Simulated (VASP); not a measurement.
# Co (P6_3/mmc) in VASP: relaxation of cell and atoms with r2SCAN

Aim: the relaxation of cell and atoms of Co with r2SCAN.

Everything below comes from runs of VASP 6.6.1. Logs are shortened: lines on timing, memory, paths and dates and some standing lists are left out, and cuts for length are marked.

### 1 The cell of the first run

It takes space group P6_3/mmc (No. 194, hexagonal). The conventional cell has a = 2.502 Å, b = 2.502 Å, c = 8.171 Å, α = 90.00°, β = 90.00°, γ = 120.00°. Co (site symmetry -3m) has 12 Co at 2.50 Å within 3.3 Å. Within 3.3 Å of Co (site symmetry -6m2) lie 12 Co at 2.50 Å.

### 2 Relaxation of cell and atoms, r2SCAN

POSCAR reads:

```
Co
1.0
    2.5018845205      0.0000000000      0.0000000000
   -1.2509422603      2.1666955521      0.0000000000
    0.0000000000      0.0000000000      8.1711548441
Co
4
Direct
    0.0000000000      0.0000000000      0.0000000000
    0.0000000000      0.0000000000      0.5000000000
    0.3333333333      0.6666666667      0.2500000000
    0.6666666667      0.3333333333      0.7500000000
```

INCAR.step1 reads:

```
  ALGO = Normal
  EDIFF = 1E-4
  ENCUT = 600
  GGA = PE
  ISMEAR = -1
  LASPH = T
  LCHARG = F
  LREAL = F
  LWAVE = T
  NELM = 60
  PREC = Accurate
  SIGMA = 0.1
```

INCAR.step2 reads:

```
  ALGO = Normal
  EDIFF = 1E-7
  EDIFFG = -0.01
  ENCUT = 600
  IBRION = 2
  ISIF = 3
  ISMEAR = -1
  ISTART = 1
  LASPH = T
  LCHARG = F
  LMIXTAU = T
  LREAL = F
  LWAVE = F
  METAGGA = R2SCAN
  NELM = 60
  NSW = 80
  PREC = Accurate
  SIGMA = 0.1
```

KPOINTS reads:

```
k-points
0
Gamma
  14 14 4
```

Potentials or basis: VASP PAW PBE potentials, release 64 (Co).

Run with:

```bash
> cat potpaw_PBE.64/Co/POTCAR > POTCAR
> cp INCAR.step1 INCAR
> mpirun -np 1 vasp_std > vasp.out
> cp INCAR.step2 INCAR
> mpirun -np 1 vasp_std > vasp.out
```

OUTCAR:

```text
EDIFF = 1E-7
   EDIFFG = -0.01
   ENCUT = 600
   IBRION = 2
   ISIF = 3
   ISMEAR = -1
   ISTART = 1
   LASPH = T
   LREAL = F
   METAGGA = R2SCAN
   NELM = 60
   NSW = 80
   PREC = Accurate

 ion  position               nearest neighbor table
   1  0.000  0.000  0.000-   3 2.50   4 2.50   4 2.50   3 2.50   4 2.50   3 2.50
   2  0.000  0.000  0.500-   3 2.50   4 2.50   4 2.50   3 2.50   4 2.50   3 2.50
   3  0.333  0.667  0.250-   1 2.50   2 2.50   1 2.50   2 2.50   1 2.50   2 2.50
   4  0.667  0.333  0.750-   1 2.50   2 2.50   1 2.50   2 2.50   1 2.50   2 2.50

  LATTYP: Found a hexagonal cell.
 ALAT       =     2.5018845205
 C/A-ratio  =     3.2660000001

  Lattice vectors:

 A1 = (   2.5018845205,   0.0000000000,   0.0000000000)
 A2 = (  -1.2509422603,   2.1666955521,   0.0000000000)
 A3 = (   0.0000000000,   0.0000000000,   8.1711548441)

Analysis of symmetry for initial positions (statically):
=====================================================================
 Subroutine PRICEL returns:
 Original cell was already a primitive cell.

 Routine SETGRP: Setting up the symmetry group for a
 hexagonal supercell.

 Subroutine GETGRP returns: Found 24 space group operations
 (whereof 12 operations were pure point group operations)
 out of a pool of 24 trial point group operations.

The static configuration has the point symmetry D_3d.
 The point group associated with its full space group is D_6h.

Analysis of symmetry for dynamics (positions and initial velocities):
=====================================================================
 Subroutine PRICEL returns:
 Original cell was already a primitive cell.

 Routine SETGRP: Setting up the symmetry group for a
 hexagonal supercell.

 Subroutine GETGRP returns: Found 24 space group operations
 (whereof 12 operations were pure point group operations)
 out of a pool of 24 trial point group operations.

The dynamic configuration has the point symmetry D_3d.
 The point group associated with its full space group is D_6h.

 Subroutine INISYM returns: Found 24 space group operations
 (whereof 12 operations are pure point group operations),
 and found     1 'primitive' translations

----------------------------------------------------------------------------------------

                                     Primitive cell

  volume of cell :      44.2944

  direct lattice vectors                    reciprocal lattice vectors
     2.501884520  0.000000000  0.000000000     0.399698704  0.230766154  0.000000000
    -1.250942260  2.166695552  0.000000000     0.000000000  0.461532309  0.000000000
     0.000000000  0.000000000  8.171154844     0.000000000  0.000000000  0.122381722

  length of vectors
     2.501884520  2.501884521  8.171154844     0.461532309  0.461532309  0.122381722

  position of ions in fractional coordinates (direct lattice)
     0.000000000  0.000000000  0.000000000
     0.000000000  0.000000000  0.500000000
     0.333333333  0.666666667  0.250000000
     0.666666667  0.333333333  0.750000000

  ion indices of the primitive-cell ions
   primitive index   ion index
                 1           1
                 2           2
                 3           3
                 4           4

----------------------------------------------------------------------------------------

 KPOINTS: k-points

Automatic generation of k-mesh.
 Grid dimensions read from file:
 generate k-points for:   14   14    4

 Generating k-lattice:

  Cartesian coordinates                     Fractional coordinates (reciprocal lattice)
     0.028549907  0.016483297  0.000000000     0.071428571 -0.000000000  0.000000000
     0.000000000  0.032966593  0.000000000     0.000000000  0.071428571  0.000000000
     0.000000000  0.000000000  0.030595430     0.000000000  0.000000000  0.250000000

  Length of vectors
     0.032966593  0.032966593  0.030595430

  Shift w.r.t. Gamma in fractional coordinates (k-lattice)
     0.000000000  0.000000000  0.000000000

 Subroutine IBZKPT returns following result:
 ===========================================

 Found     72 irreducible k-points:

 Following reciprocal coordinates:
            Coordinates               Weight
  0.000000  0.000000  0.000000      1.000000
  0.071429  0.000000  0.000000      6.000000
  0.142857  0.000000  0.000000      6.000000
  0.214286  0.000000  0.000000      6.000000
  0.285714  0.000000  0.000000      6.000000
  0.357143  0.000000  0.000000      6.000000
[... 16 lines left out ...]
  0.285714  0.285714  0.000000      6.000000
  0.357143  0.285714  0.000000      6.000000
 [... further k-points ...]
   k-points           NKPTS =     72   k-points in BZ     NKDIM =     72   number of bands    NBANDS=     22
   number of dos      NEDOS =    301   number of ions     NIONS =      4
   total plane-waves  NPLWV =  28000
   dimension x,y,z NGX =    20 NGY =   20 NGZ =   70
   dimension x,y,z NGXF=    40 NGYF=   40 NGZF=  140
   ions per type =               4
   NGX,Y,Z   is equivalent  to a cutoff of  13.29, 13.29, 14.24 a.u.
   NGXF,Y,Z  is equivalent  to a cutoff of  26.58, 26.58, 28.48 a.u.
 SYSTEM =  unknown system
   PREC   = accura    normal or accurate (medium, high low for compatibility)
   ISTART =      1    job   : 0-new  1-cont  2-samecut
   ICHARG =      0    charge: 1-file 2-atom 10-const
   ISPIN  =      1    spin polarized calculation?
   LNONCOLLINEAR =      F non collinear calculations
   LSORBIT =      F    spin-orbit coupling
   LASPH  =      T    aspherical Exc in radial PAW
   ENCUT  =  600.0 eV  44.10 Ry    6.64 a.u.   5.00  5.00 16.32*2*pi/ulx,y,z
   NELM   =     60;   NELMIN=  2; NELMDL=  0     # of ELM steps
   EDIFF  = 0.1E-06   stopping-criterion for ELM
   LREAL  =      F    real-space projection
   EDIFFG = -.1E-01   stopping-criterion for IOM
   NSW    =     80    number of steps for IOM
   IBRION =      2    ionic relax: 0-MD 1-quasi-New 2-CG
   NFREE  =      1    steps in history (QN), initial steepest desc. (CG)
   ISIF   =      3    stress and relaxation
   ISYM   =      2    0-nonsym 1-usesym 2-fastsym
   POTIM  = 0.5000    time-step for ionic-motion
   TEBEG  =    0.0;   TEEND  =   0.0 temperature during run
   PSTRESS=    0.0 pullay stress
   NELECT =      36.0000    total number of electrons
   NUPDOWN=      -1.0000    fix difference up-down
   EMIN   =  10.00;   EMAX   =-10.00  energy-range for DOS
   EFERMI =   0.00;   METHOD = LEGACY
   ISMEAR =    -1;   SIGMA  =   0.10  broadening in eV -4-tet -1-fermi 0-gaus
   EFERMI_NEDOS =   21; number of points for ismear=-14 and -15
   IALGO  =     38    algorithm
   IMIX   =      4    mixing-type and parameters
     AMIX     =   0.40;   BMIX     =  1.00
     AMIX_MAG =   1.60;   BMIX_MAG =  1.00
  volume/ion in A,a.u.               =      11.07        74.73
  Fermi-wavevector in a.u.,A,eV,Ry     =   1.527775  2.887077 31.757320  2.334097
  Thomas-Fermi vector in A             =   2.635625
   LORBIT       =      0    0 simple, 1 ext, 2 COOP (PROOUT), +10 PAW based schemes
   METAGGA = R2SCAN    functional components
   LHFCALC =     F    Hartree Fock is set to
   AEXX    =    0.0000 exact exchange contribution
   IVDW    =     0    specifies the selected vdW correction
   LEPSILON=     F    determine dielectric tensor
   LRPA    =     F    only Hartree local field effects (RPA)
 conjugate gradient relaxation of ions
 non-spin polarized calculation
  energy-cutoff  :      600.00
  volume of cell :       44.29
 maximum number of plane-waves:      1507
 NGX is ok and might be reduce to    20
   NGX =  9   NGY =  9   NGZ = 33

--------------------------------------- Ionic step        1  -------------------------------------------

 number of electron      36.0000002 magnetization

 Free energy of the ion-electron system (eV)
  ---------------------------------------------------
  ext. energy  EPLUGINS =         0.00000000
  ---------------------------------------------------
  free energy    TOTEN  =       -50.68784930 eV

  energy without entropy =      -50.35261456  energy(sigma->0) =      -50.52023193

 E-fermi :   9.6127     XC(G=0): -14.4663

 val. band max:        9.6059075375   @ k =   0.1429   0.0714   0.0000
 cond. band min:       9.6174307918   @ k =   0.5000   0.0000   0.2500
 fundamental gap:      0.0115232543
 Fermi energy:         9.6126635097

 k-point     1 :       0.0000    0.0000    0.0000
  band No.  band energies     occupation
      1       0.5793      2.00000
      2       2.8990      2.00000
      3       2.9023      2.00000
      4       5.0235      2.00000
      5       7.4399      2.00000
      6       7.4405      2.00000
[... 574 lines left out ...]
      6       6.5044      2.00000
[... 14 lines left out ...]
     21      14.2672      0.00000
     22      14.7596      0.00000

 [... further k-points ...]

------------------------ aborting loop because EDIFF is reached ----------------------------------------

  FORCE on cell =-STRESS in cart. coord.  units (eV):
  Direction    XX          YY          ZZ          XY          YZ          ZX
  --------------------------------------------------------------------------------------
  -------------------------------------------------------------------------------------
  Total       -6.2277614     -6.2277614     -6.4490868      0.0000000     -0.0000000      0.0000000
  in kB     -225.2651223   -225.2651223   -233.2707117      0.0000000     -0.0000000      0.0000000
  external PRESSURE =    -227.9336521 kB  Pullay stress =       0.0000000 kB
[... 251 lines left out ...]
  energy  without entropy=      -50.7459273346  energy(sigma->0) =      -50.89103031

--------------------------------------- Ionic step        8  -------------------------------------------

 number of electron      35.9999999 magnetization

 Free energy of the ion-electron system (eV)
  ---------------------------------------------------
  ext. energy  EPLUGINS =         0.00000000
  ---------------------------------------------------
  free energy    TOTEN  =       -51.03614307 eV

  energy without entropy =      -50.74593934  energy(sigma->0) =      -50.89104120

 E-fermi :  11.2322     XC(G=0): -15.1974

 val. band max:       11.2258701473   @ k =   0.3571   0.1429   0.0000
 cond. band min:      11.2327116815   @ k =   0.2143   0.1429   0.2500
 fundamental gap:      0.0068415342
 Fermi energy:        11.2322316964

 k-point     1 :       0.0000    0.0000    0.0000
  band No.  band energies     occupation
      1       1.4682      2.00000
      2       3.9531      2.00000
      3       3.9575      2.00000
      4       5.9948      2.00000
      5       8.6926      2.00000
      6       8.6970      2.00000
[... 574 lines left out ...]
      6       7.6400      2.00000
[... 14 lines left out ...]
     21      16.3176      0.00000
     22      16.9022      0.00000

 [... further k-points ...]

------------------------ aborting loop because EDIFF is reached ----------------------------------------

  FORCE on cell =-STRESS in cart. coord.  units (eV):
  Direction    XX          YY          ZZ          XY          YZ          ZX
  --------------------------------------------------------------------------------------
  -------------------------------------------------------------------------------------
  Total        0.0006953      0.0006953      0.0027862     -0.0000000      0.0000000      0.0000000
  in kB        0.0279353      0.0279353      0.1119417     -0.0000000      0.0000000      0.0000000
  external PRESSURE =       0.0559374 kB  Pullay stress =       0.0000000 kB
[... 19 lines left out ...]
  FREE ENERGIE OF THE ION-ELECTRON SYSTEM (eV)
  ---------------------------------------------------
  free  energy   TOTEN  =       -51.0361430693 eV

  energy  without entropy=      -50.7459393390  energy(sigma->0) =      -50.89104120

 reached required accuracy - stopping structural energy minimisation
```

Run time: 23 min. Hardware: 1 thread of Intel Xeon 6975P-C (Granite Rapids), shared host; peak memory 0.23 GiB.

What came out:

```yaml
Free_energy: -51.0361 eV
Relaxed_volume: 9.97 Å³/atom
Relaxed_cell: a = 2.418 Å, b = 2.418 Å, c = 7.878 Å, α = 90.00°, β = 90.00°, γ = 120.00°
Space_group_after_relaxing_to_0.05_Å: P6_3/mmc (No. 194)
Energy_gained_by_relaxing: 87.1 meV/atom
Ionic_steps: 8
Pressure_after_relaxing: 0.0 GPa
```

Step by step:
```tsv
step	energy change (eV)	largest force (eV/Å)	pressure (GPa)	volume (Å³)
1	0.0000	0.0000	-22.79	44.29
2	0.3398	0.0000	50.80	34.94
3	-0.3479	0.0000	-0.90	40.01
4	-0.3482	0.0000	-0.17	39.90
5	-0.3482	0.0000	0.43	39.82
6	-0.3482	0.0000	-0.53	39.95
7	-0.3483	0.0000	-0.04	39.88
8	-0.3483	0.0000	0.01	39.88
```

Final structure:
```
Co
1.0
     2.41771    0.00000    0.00000
    -1.20885    2.09380    0.00000
     0.00000    0.00000    7.87760
Co
4
Direct
  0.00000 0.00000 0.00000
  0.00000 0.00000 0.50000
  0.33333 0.66667 0.25000
  0.66667 0.33333 0.75000
```

Caveat: the bands computed are all filled at some k points, so no gap is given; the PAW data sets were made with another functional, which shifts forces and pressure a little; the run has no spin polarisation. Spin polarisation is off, so any magnetic state and its effect on volume and gap are missing.

A closer look at the VASP input:

There is a warning in the output of the VASP run above:

```
Your highest band is occupied at some k-points! Unless you are
performing a calculation for an insulator or semiconductor, without
unoccupied bands, you have included TOO FEW BANDS!! Please increase
the parameter NBANDS in file INCAR to ensure that the highest band
is unoccupied at all k-points. It is always recommended to include
a few unoccupied bands to accelerate the convergence of
molecular-dynamics runs (even for insulators or semiconductors),
since the presence of unoccupied bands improves wavefunction
prediction and helps to suppress 'band-crossings'.
```

With 22 bands the highest one wasn't always empty. A run without an empty band can't tell whether further states should be occupied, and if they should, its results are off.

The run was repeated with this line in the INCAR, all else as before:

```
NBANDS = 31
```

The warning no longer appears.

|  | first run | second run |
| --- | --- | --- |
| energy per atom, σ → 0 (eV) | -12.7228 | -12.7226 |
| relaxed volume per atom (Å³) | 9.97 | 9.97 |
| relaxed length of the first cell vector (Å) | 2.418 | 2.418 |
| relaxed length of the third cell vector (Å) | 7.878 | 7.878 |

Here the values hardly move, which could only be known by checking.

Both runs used VASP 6.6.1, the later one in a build with local bug fixes. The second took 40 min on one core of an Intel Xeon Platinum 8375C, on a shared host.
